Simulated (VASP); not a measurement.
# Pt (P6_3/mmc) in VASP: notebook

Runs on Pt. Level: r2SCAN. Tasks: relaxation of cell and atoms, single point.

Everything below comes from runs of VASP 6.6.1. Logs are shortened: lines on timing, memory, paths and dates and some standing lists are left out, and cuts for length are marked.

## Step 1: The cell of the first run

Symmetry: P6_3/mmc, No. 194, hexagonal system. The conventional cell has a = 3.558 Å, b = 3.558 Å, c = 5.870 Å, α = 90.00°, β = 90.00°, γ = 120.00°. Pt (site symmetry 3m) has 4 Pt at 2.18 to 2.20 Å within 2.9 Å.

This isn't the form of Pt at room conditions, which is fcc.

## Step 2: Relaxation of cell and atoms, r2SCAN

Input file POSCAR:

```
Pt
1.0
    3.5578603427      0.0000000000      0.0000000000
   -1.7789301714      3.0811974399      0.0000000000
    0.0000000000      0.0000000000      5.8704695655
Pt
4
Direct
    0.3333333333      0.6666666667      0.4375000000
    0.6666666667      0.3333333333      0.9375000000
    0.6666666667      0.3333333333      0.5625000000
    0.3333333333      0.6666666667      0.0625000000
```

Input file INCAR.step1:

```
SYSTEM = Pt
  PREC = Accurate
  ENCUT = 600
  ISMEAR = 0
  SIGMA = 0.1
  LREAL = .FALSE.
  LASPH = .TRUE.
  NELM = 100
  GGA = PE
  ALGO = Normal
  EDIFF = 1E-4
  LWAVE = .TRUE.
  LCHARG = .FALSE.
```

Input file INCAR.step2:

```
SYSTEM = Pt
  PREC = Accurate
  ENCUT = 600
  EDIFF = 1E-7
  ISMEAR = 0
  SIGMA = 0.1
  LREAL = .FALSE.
  LASPH = .TRUE.
  NELM = 100
  ALGO = Normal
  ISIF = 3
  LWAVE = .FALSE.
  LCHARG = .FALSE.
  METAGGA = R2SCAN
  LMIXTAU = .TRUE.
  IBRION = 2
  NSW = 90
  EDIFFG = -0.04
  ISTART = 1
```

Input file KPOINTS:

```
Automatic mesh
0
G
  6 6 4
  0 0 0
```

Potentials or basis: VASP PAW PBE potentials, release 64 (Pt).

Launch:

```sh
> cat potpaw_PBE.64/Pt/POTCAR > POTCAR
> cp INCAR.step1 INCAR
> mpirun -np 1 vasp_std > vasp.out
> cp INCAR.step2 INCAR
> mpirun -np 1 vasp_std > vasp.out
```

OUTCAR:

```text
SYSTEM = Pt
   PREC = Accurate
   ENCUT = 600
   EDIFF = 1E-7
   ISMEAR = 0
   LREAL = .FALSE.
   LASPH = .TRUE.
   NELM = 100
   ISIF = 3
   METAGGA = R2SCAN
   IBRION = 2
   NSW = 90
   EDIFFG = -0.04
   ISTART = 1

 ion  position               nearest neighbor table
   1  0.333  0.667  0.438-   3 2.18   3 2.18   3 2.18   4 2.20
   2  0.667  0.333  0.938-   4 2.18   4 2.18   4 2.18   3 2.20
   3  0.667  0.333  0.562-   1 2.18   1 2.18   1 2.18   2 2.20
   4  0.333  0.667  0.062-   2 2.18   2 2.18   2 2.18   1 2.20

  LATTYP: Found a hexagonal cell.
 ALAT       =     3.5578603427
 C/A-ratio  =     1.6500000000

  Lattice vectors:

 A1 = (   3.5578603427,   0.0000000000,   0.0000000000)
 A2 = (  -1.7789301714,   3.0811974399,   0.0000000000)
 A3 = (   0.0000000000,   0.0000000000,   5.8704695655)

Analysis of symmetry for initial positions (statically):
=====================================================================
 Subroutine PRICEL returns:
 Original cell was already a primitive cell.

 Routine SETGRP: Setting up the symmetry group for a
 hexagonal supercell.

 Subroutine GETGRP returns: Found 24 space group operations
 (whereof 12 operations were pure point group operations)
 out of a pool of 24 trial point group operations.

The static configuration has the point symmetry D_3d.
 The point group associated with its full space group is D_6h.

Analysis of symmetry for dynamics (positions and initial velocities):
=====================================================================
 Subroutine PRICEL returns:
 Original cell was already a primitive cell.

 Routine SETGRP: Setting up the symmetry group for a
 hexagonal supercell.

 Subroutine GETGRP returns: Found 24 space group operations
 (whereof 12 operations were pure point group operations)
 out of a pool of 24 trial point group operations.

The dynamic configuration has the point symmetry D_3d.
 The point group associated with its full space group is D_6h.

 Subroutine INISYM returns: Found 24 space group operations
 (whereof 12 operations are pure point group operations),
 and found     1 'primitive' translations

----------------------------------------------------------------------------------------

                                     Primitive cell

  volume of cell :      64.3548

  direct lattice vectors                    reciprocal lattice vectors
     3.557860343  0.000000000  0.000000000     0.281067806  0.162274573  0.000000000
    -1.778930171  3.081197440  0.000000000     0.000000000  0.324549147  0.000000000
     0.000000000  0.000000000  5.870469565     0.000000000  0.000000000  0.170344125

  length of vectors
     3.557860343  3.557860343  5.870469565     0.324549147  0.324549147  0.170344125

  position of ions in fractional coordinates (direct lattice)
     0.333333333  0.666666667  0.437500000
     0.666666667  0.333333333  0.937500000
     0.666666667  0.333333333  0.562500000
     0.333333333  0.666666667  0.062500000

  ion indices of the primitive-cell ions
   primitive index   ion index
                 1           1
                 2           2
                 3           3
                 4           4

----------------------------------------------------------------------------------------

 KPOINTS: Automatic mesh

Automatic generation of k-mesh.
 Grid dimensions read from file:
 generate k-points for:    6    6    4

 Generating k-lattice:

  Cartesian coordinates                     Fractional coordinates (reciprocal lattice)
     0.046844634  0.027045762  0.000000000     0.166666667  0.000000000  0.000000000
     0.000000000  0.054091524  0.000000000     0.000000000  0.166666667  0.000000000
     0.000000000  0.000000000  0.042586031     0.000000000  0.000000000  0.250000000

  Length of vectors
     0.054091524  0.054091524  0.042586031

  Shift w.r.t. Gamma in fractional coordinates (k-lattice)
     0.000000000  0.000000000  0.000000000

 Subroutine IBZKPT returns following result:
 ===========================================

 Found     21 irreducible k-points:

 Following reciprocal coordinates:
            Coordinates               Weight
  0.000000  0.000000  0.000000      1.000000
  0.166667 -0.000000  0.000000      6.000000
  0.333333 -0.000000  0.000000      6.000000
  0.500000 -0.000000  0.000000      3.000000
  0.166667  0.166667  0.000000      6.000000
  0.333333  0.166667  0.000000     12.000000
[... 13 lines left out ...]
  0.333333  0.166667  0.500000     12.000000
  0.333333  0.333333  0.500000      2.000000
   k-points           NKPTS =     21   k-points in BZ     NKDIM =     21   number of bands    NBANDS=     24
   number of dos      NEDOS =    301   number of ions     NIONS =      4
   total plane-waves  NPLWV =  37632
   dimension x,y,z NGX =    28 NGY =   28 NGZ =   48
   dimension x,y,z NGXF=    56 NGYF=   56 NGZF=   96
   ions per type =               4
   NGX,Y,Z   is equivalent  to a cutoff of  13.08, 13.08, 13.59 a.u.
   NGXF,Y,Z  is equivalent  to a cutoff of  26.17, 26.17, 27.19 a.u.
 SYSTEM =  Pt
   PREC   = accura    normal or accurate (medium, high low for compatibility)
   ISTART =      1    job   : 0-new  1-cont  2-samecut
   ICHARG =      0    charge: 1-file 2-atom 10-const
   ISPIN  =      1    spin polarized calculation?
   LNONCOLLINEAR =      F non collinear calculations
   LSORBIT =      F    spin-orbit coupling
   LASPH  =      T    aspherical Exc in radial PAW
   ENCUT  =  600.0 eV  44.10 Ry    6.64 a.u.   7.11  7.11 11.72*2*pi/ulx,y,z
   NELM   =    100;   NELMIN=  2; NELMDL=  0     # of ELM steps
   EDIFF  = 0.1E-06   stopping-criterion for ELM
   LREAL  =      F    real-space projection
   EDIFFG = -.4E-01   stopping-criterion for IOM
   NSW    =     90    number of steps for IOM
   IBRION =      2    ionic relax: 0-MD 1-quasi-New 2-CG
   NFREE  =      1    steps in history (QN), initial steepest desc. (CG)
   ISIF   =      3    stress and relaxation
   ISYM   =      2    0-nonsym 1-usesym 2-fastsym
   POTIM  = 0.5000    time-step for ionic-motion
   TEBEG  =    0.0;   TEEND  =   0.0 temperature during run
   PSTRESS=    0.0 pullay stress
   NELECT =      40.0000    total number of electrons
   NUPDOWN=      -1.0000    fix difference up-down
   EMIN   =  10.00;   EMAX   =-10.00  energy-range for DOS
   EFERMI =   0.00;   METHOD = LEGACY
   ISMEAR =     0;   SIGMA  =   0.10  broadening in eV -4-tet -1-fermi 0-gaus
   EFERMI_NEDOS =   21; number of points for ismear=-14 and -15
   IALGO  =     38    algorithm
   IMIX   =      4    mixing-type and parameters
     AMIX     =   0.40;   BMIX     =  1.00
     AMIX_MAG =   1.60;   BMIX_MAG =  1.00
  volume/ion in A,a.u.               =      16.09       108.57
  Fermi-wavevector in a.u.,A,eV,Ry     =   1.397122  2.640178 26.557900  1.951951
  Thomas-Fermi vector in A             =   2.520409
   LORBIT       =      0    0 simple, 1 ext, 2 COOP (PROOUT), +10 PAW based schemes
   METAGGA = R2SCAN    functional components
   LHFCALC =     F    Hartree Fock is set to
   AEXX    =    0.0000 exact exchange contribution
   IVDW    =     0    specifies the selected vdW correction
   LEPSILON=     F    determine dielectric tensor
   LRPA    =     F    only Hartree local field effects (RPA)
 conjugate gradient relaxation of ions
 non-spin polarized calculation
 Gauss-broadening in eV      SIGMA  =   0.10
  energy-cutoff  :      600.00
  volume of cell :       64.35
 maximum number of plane-waves:      2172
   NGX = 15   NGY = 15   NGZ = 23

--------------------------------------- Ionic step        1  -------------------------------------------

 number of electron      39.9999998 magnetization

 Free energy of the ion-electron system (eV)
  ---------------------------------------------------
  ext. energy  EPLUGINS =         0.00000000
  ---------------------------------------------------
  free energy    TOTEN  =      -193.80556119 eV

  energy without entropy =     -193.78049873  energy(sigma->0) =     -193.79302996

------------------------ aborting loop because EDIFF is reached ----------------------------------------

  FORCE on cell =-STRESS in cart. coord.  units (eV):
  Direction    XX          YY          ZZ          XY          YZ          ZX
  --------------------------------------------------------------------------------------
  -------------------------------------------------------------------------------------
  Total       51.1173503     51.1173503     47.1330812     -0.0000000      0.0000000      0.0000000
  in kB     1272.6167954   1272.6167954   1173.4244893     -0.0000000      0.0000000      0.0000000
  external PRESSURE =    1239.5526934 kB  Pullay stress =       0.0000000 kB
[... 1820 lines left out ...]
     23       4.8597      0.00000
     24       4.8597      0.00000

[... ionic steps 4 to 44 ...]

--------------------------------------- Ionic step       45  -------------------------------------------

 number of electron      39.9999992 magnetization

------------------------ aborting loop because EDIFF is reached ----------------------------------------

  FORCE on cell =-STRESS in cart. coord.  units (eV):
  Direction    XX          YY          ZZ          XY          YZ          ZX
  --------------------------------------------------------------------------------------
  -------------------------------------------------------------------------------------
  Total        0.9127742      0.9127742     -1.1011981     -0.0000000     -0.0000000     -0.0000000
  in kB       23.1336620     23.1336620    -27.9091428     -0.0000000     -0.0000000     -0.0000000
  external PRESSURE =       6.1193937 kB  Pullay stress =       0.0000000 kB
[... 635 lines left out ...]
  energy  without entropy=     -205.9939474406  energy(sigma->0) =     -206.00093653

--------------------------------------- Ionic step       47  -------------------------------------------

 number of electron      40.0000020 magnetization

 Free energy of the ion-electron system (eV)
  ---------------------------------------------------
  ext. energy  EPLUGINS =         0.00000000
  ---------------------------------------------------
  free energy    TOTEN  =      -206.01261269 eV

  energy without entropy =     -205.99899241  energy(sigma->0) =     -206.00580255

 E-fermi :  10.1445     XC(G=0): -14.2123

 val. band max:       10.1175347582   @ k =   0.1667  -0.0000   0.0000
 cond. band min:      10.1722025086   @ k =   0.1667  -0.0000   0.2500
 fundamental gap:      0.0546677504
 Fermi energy:        10.1445038177

 k-point     1 :       0.0000    0.0000    0.0000
  band No.  band energies     occupation
      1       0.1735      2.00000
      2       1.5906      2.00000
      3       2.0398      2.00000
      4       2.9817      2.00000
      5       4.7027      2.00000
      6       5.0157      2.00000
[... 587 lines left out ...]
  FREE ENERGIE OF THE ION-ELECTRON SYSTEM (eV)
  ---------------------------------------------------
  free  energy   TOTEN  =      -206.0126126933 eV

  energy  without entropy=     -205.9989924109  energy(sigma->0) =     -206.00580255

 reached required accuracy - stopping structural energy minimisation
```

It took 77 min on 1 thread of Intel Xeon 6975P-C (Granite Rapids), shared host; peak memory 0.24 GiB.

What came out:

- Free energy: -206.0126 eV
- Relaxed volume: 15.83 Å³/atom
- Relaxed cell: a = 2.734 Å, b = 2.734 Å, c = 9.785 Å, α = 90.00°, β = 90.00°, γ = 120.00°
- Space group after relaxing (to 0.1 Å): P6_3/mmc (No. 194)
- Pressure after relaxing: -0.2 GPa
- Largest force after relaxing: 0.007 eV/Å

Forces on the atoms (eV/Å):
```
Pt   0.000  0.000 -0.007
Pt   0.000  0.000 -0.007
Pt   0.000  0.000  0.007
Pt   0.000  0.000  0.007
```

Stress tensor (GPa, compression positive):
```
-0.25  0.00  0.00
 0.00 -0.25  0.00
 0.00  0.00 -0.13
```

Final structure:
```xyz
4
Lattice="2.7337 0.0000 0.0000 -1.3668 2.3674 0.0000 0.0000 0.0000 9.7853" Properties=species:S:1:pos:R:3 pbc="T T T"
Pt    0.0000    1.5783    3.7291
Pt    1.3668    0.7891    8.6217
Pt    1.3668    0.7891    6.0562
Pt    0.0000    1.5783    1.1635
```

Levels at points of the mesh, in eV from the Fermi level:
| k point | band 18 | band 19 | band 20 | band 21 | band 22 | band 23 | band 24 |
| --- | --- | --- | --- | --- | --- | --- | --- |
| (0.00, 0.00, 0.00) | -1.28 | -1.28 | -1.05 | -1.05 | -0.65 | -0.04 | -0.04 |
| (0.50, 0.00, 0.00) | 0.52 | 0.53 | 0.64 | 0.66 | 1.89 | 3.49 | 4.30 |
| (0.00, 0.00, 0.50) | -1.83 | -1.83 | -1.83 | -0.40 | -0.40 | -0.40 | -0.40 |
| (0.50, 0.00, 0.50) | 0.45 | 0.62 | 0.62 | 2.09 | 2.09 | 3.74 | 3.74 |

Caveat: the bands computed are all filled at some k points, so no gap is given; a cell axis changed by over 15 % at a fixed basis, so the end point is rough; the PAW data sets were made with another functional, which shifts forces and pressure a little; spin-orbit coupling is left out, which moves the levels of the heavy elements.

## Step 3: Relaxation of cell and atoms, r2SCAN

This run uses another cell than the first one, of 15.82 Å³/atom.

Input file POSCAR:

```
Pt
1.0
    2.7294839214      0.0000000000      0.0000000000
   -1.3647419607      2.3638024151      0.0000000000
    0.0000000000      0.0000000000      9.8102718389
Pt
4
Direct
    0.3333333333      0.6666666667      0.3809354293
    0.6666666667      0.3333333333      0.8809354293
    0.6666666667      0.3333333333      0.6190645707
    0.3333333333      0.6666666667      0.1190645707
```

Input file INCAR.step1:

```
PREC = Accurate
ENCUT = 600
ISMEAR = 0
SIGMA = 0.1
LREAL = False
LASPH = True
NELM = 60
GGA = PE
ALGO = Normal
EDIFF = 1E-4
LWAVE = True
LCHARG = False
```

Input file INCAR.step2:

```
PREC = Accurate
ENCUT = 600
EDIFF = 1E-6
ISMEAR = 0
SIGMA = 0.1
LREAL = False
LASPH = True
NELM = 60
ALGO = Normal
ISIF = 3
LWAVE = False
LCHARG = False
METAGGA = R2SCAN
LMIXTAU = True
IBRION = 2
NSW = 90
EDIFFG = -0.04
ISTART = 1
```

Input file KPOINTS:

```
Automatic mesh
0
Gamma
  9 9 2
```

Potentials or basis: VASP PAW PBE potentials, release 64 (Pt).

Launch:

```sh
> cat potpaw_PBE.64/Pt/POTCAR > POTCAR
> cp INCAR.step1 INCAR
> mpirun -np 1 vasp_std > vasp.out
> cp INCAR.step2 INCAR
> mpirun -np 1 vasp_std > vasp.out
```

Run time: 11 min. Hardware: 1 thread of Intel Xeon 6975P-C (Granite Rapids), shared host; peak memory 0.23 GiB.

Results (log left out):

- Free energy: -205.9127 eV
- Relaxed volume: 15.90 Å³/atom
- Relaxed cell: a = 2.714 Å, b = 2.714 Å, c = 9.971 Å, α = 90.00°, β = 90.00°, γ = 120.00°
- Space group after relaxing (to 0.1 Å): P6_3/mmc (No. 194)
- Energy gained by relaxing: 5.4 meV/atom
- Ionic steps: 6
- Pressure after relaxing: 0.1 GPa
- Largest force after relaxing: 0.013 eV/Å

Forces on the atoms (eV/Å):
```
Pt   0.000  0.000  0.013
Pt   0.000  0.000  0.013
Pt   0.000  0.000 -0.013
Pt   0.000  0.000 -0.013
```

Stress tensor (GPa, compression positive):
```
0.00 0.00 0.00
0.00 0.00 0.00
0.00 0.00 0.17
```

Step by step:
```
step  energy change (eV)  largest force (eV/Å)  pressure (GPa)  volume (Å³)
   1              0.0000                0.0146            1.12        63.30
   2             -0.0107                0.1530           -2.46        64.29
   3             -0.0192                0.0979           -1.23        63.91
   4             -0.0145                0.0347            2.61        63.04
   5             -0.0212                0.0748            0.08        63.60
   6             -0.0216                0.0125            0.06        63.60
```

Final structure:
```yaml
crystal:
  lattice:
    - [2.71398, 0.00000, 0.00000]
    - [-1.35699, 2.35038, 0.00000]
    - [0.00000, 0.00000, 9.97057]
  atoms:
    - { symbol: Pt, position: [0.33333, 0.66667, 0.38051] }
    - { symbol: Pt, position: [0.66667, 0.33333, 0.88051] }
    - { symbol: Pt, position: [0.66667, 0.33333, 0.61949] }
    - { symbol: Pt, position: [0.33333, 0.66667, 0.11949] }
```

Levels at points of the mesh, in eV from the Fermi level:
| k point | band 16 | band 17 | band 18 | band 19 | band 20 | band 21 | band 22 | band 23 | band 24 |
| --- | --- | --- | --- | --- | --- | --- | --- | --- | --- |
| (0.00, 0.00, 0.00) | -2.02 | -2.02 | -1.28 | -1.28 | -1.06 | -1.06 | -0.89 | -0.17 | -0.17 |
| (0.00, 0.00, 0.50) | -2.46 | -1.78 | -1.78 | -1.78 | -1.78 | -0.48 | -0.48 | -0.48 | -0.48 |

Caveat: the highest band isn't always empty, so the run may have too few bands; the PAW data sets were made with another functional, which shifts forces and pressure a little; spin-orbit coupling is left out, which moves the levels of the heavy elements.

## Step 4: Single point, r2SCAN

This run uses another cell than the first one, of 15.89 Å³/atom.

Input file POSCAR:

```
Pt
1.0
    2.7198994780      0.0000000000      0.0000000000
   -1.3599497390      2.3555020437      0.0000000000
    0.0000000000      0.0000000000      9.9233293863
Pt
4
Direct
    0.3333333333      0.6666666667      0.3807730501
    0.6666666667      0.3333333333      0.8807730501
    0.6666666667      0.3333333333      0.6192269499
    0.3333333333      0.6666666667      0.1192269499
```

Input file INCAR.step1:

```
SYSTEM = Pt
  ALGO = Normal
  EDIFF = 1E-4
  ENCUT = 520
  GGA = PE
  ISMEAR = 0
  LASPH = .TRUE.
  LCHARG = .FALSE.
  LREAL = .FALSE.
  LWAVE = .TRUE.
  NBANDS = 28
  NELM = 100
  PREC = Accurate
  SIGMA = 0.1
```

Input file INCAR.step2:

```
SYSTEM = Pt
  ALGO = Normal
  EDIFF = 1E-6
  ENCUT = 520
  ISIF = 2
  ISMEAR = 0
  ISTART = 1
  LASPH = .TRUE.
  LCHARG = .FALSE.
  LMIXTAU = .TRUE.
  LREAL = .FALSE.
  LWAVE = .FALSE.
  METAGGA = R2SCAN
  NBANDS = 28
  NELM = 100
  PREC = Accurate
  SIGMA = 0.1
```

Input file KPOINTS:

```
k-points
0
G
  21 21 6
  0 0 0
```

Launch:

```sh
> cat potpaw_PBE.64/Pt/POTCAR > POTCAR
> cp INCAR.step1 INCAR
> mpirun -np 1 vasp_std > vasp.out
> cp INCAR.step2 INCAR
> mpirun -np 1 vasp_std > vasp.out
```

Run time: 17 min. Hardware: 1 thread of Intel Xeon 6975P-C (Granite Rapids), shared host; peak memory 0.36 GiB.

Results (log left out):

* Free energy: -205.7994 eV
* Pressure: 0.6 GPa
* Band gap on the k mesh: zero (bands 20 and 21 overlap by 2.12 eV)

Stress tensor (GPa, compression positive):
```
0.66 0.00 0.00
0.00 0.66 0.00
0.00 0.00 0.56
```

Levels at points of the mesh, in eV from the Fermi level:
```
           k point  band 18  band 19  band 20  band 21  band 22  band 23
(0.00, 0.00, 0.00)    -1.29    -1.29    -1.08    -1.08    -0.85    -0.15
(0.00, 0.00, 0.50)    -1.81    -1.81    -1.81    -0.48    -0.48    -0.48
```

Caveat: the PAW data sets were made with another functional, which shifts forces and pressure a little; spin-orbit coupling is left out, which moves the levels of the heavy elements.

## Step 5: Summary

```tsv
task	cell	k mesh	cutoff (eV)	pressure (GPa)	relaxed volume (Å³/atom)	largest force (eV/Å)
relaxation of cell and atoms	relaxed from a = 3.558, b = 3.558, c = 5.870 Å, angles 90.0, 90.0, 120.0°, 4 atoms, atomic positions A	6 × 6 × 4	600	-0.2	15.83	0.01
relaxation of cell and atoms	relaxed from a = 2.729, b = 2.729, c = 9.810 Å, angles 90.0, 90.0, 120.0°, 4 atoms, atomic positions B	9 × 9 × 2	600	0.1	15.90	0.01
single point	a = 2.720, b = 2.720, c = 9.923 Å, angles 90.0, 90.0, 120.0°, 4 atoms, atomic positions C	21 × 21 × 6	520	0.6	-	-
```

Alike in all rows: level r2SCAN; potentials or basis VASP PAW PBE potentials, release 64 (Pt); no spin polarisation; smearing gaussian 0.1 eV.

Caveats: the PAW data sets were made with another functional, which shifts forces and pressure a little; spin-orbit coupling is left out, which moves the levels of the heavy elements; the bands computed are all filled at some k points, so no gap is given (at least some runs); a cell axis changed by over 15 % at a fixed basis, so the end point is rough (at least some runs); the highest band isn't always empty, so the run may have too few bands (at least some runs).

Total energies depend on the potentials used, so only differences within one code and one set of settings carry meaning.

Follow-up:

The output of one of the VASP runs behind these results (Pt, r2SCAN, 9×9×2 mesh) holds a warning:

```
Your highest band is occupied at some k-points! Unless you are
performing a calculation for an insulator or semiconductor, without
unoccupied bands, you have included TOO FEW BANDS!! Please increase
the parameter NBANDS in file INCAR to ensure that the highest band
is unoccupied at all k-points. It is always recommended to include
a few unoccupied bands to accelerate the convergence of
molecular-dynamics runs (even for insulators or semiconductors),
since the presence of unoccupied bands improves wavefunction
prediction and helps to suppress 'band-crossings'.
```

With 24 bands the highest one wasn't always empty. A run without an empty band can't tell whether further states should be occupied, and if they should, its results are off.

So the calculation was run again with this line in the INCAR, and nothing else changed:

```
NBANDS = 34
```

The warning no longer appears.

|  | first run | second run |
| --- | --- | --- |
| energy per atom, σ → 0 (eV) | -51.4758 | -51.4758 |
| relaxed volume per atom (Å³) | 15.90 | 15.90 |
| relaxed length of the first cell vector (Å) | 2.714 | 2.714 |
| relaxed length of the third cell vector (Å) | 9.971 | 9.971 |

Here the values hardly move, which could only be known by checking.

Both runs used VASP 6.6.1, the later one in a build with local bug fixes. The second took 7.2 min on one core of an Intel Xeon 6975P-C, on a shared host.
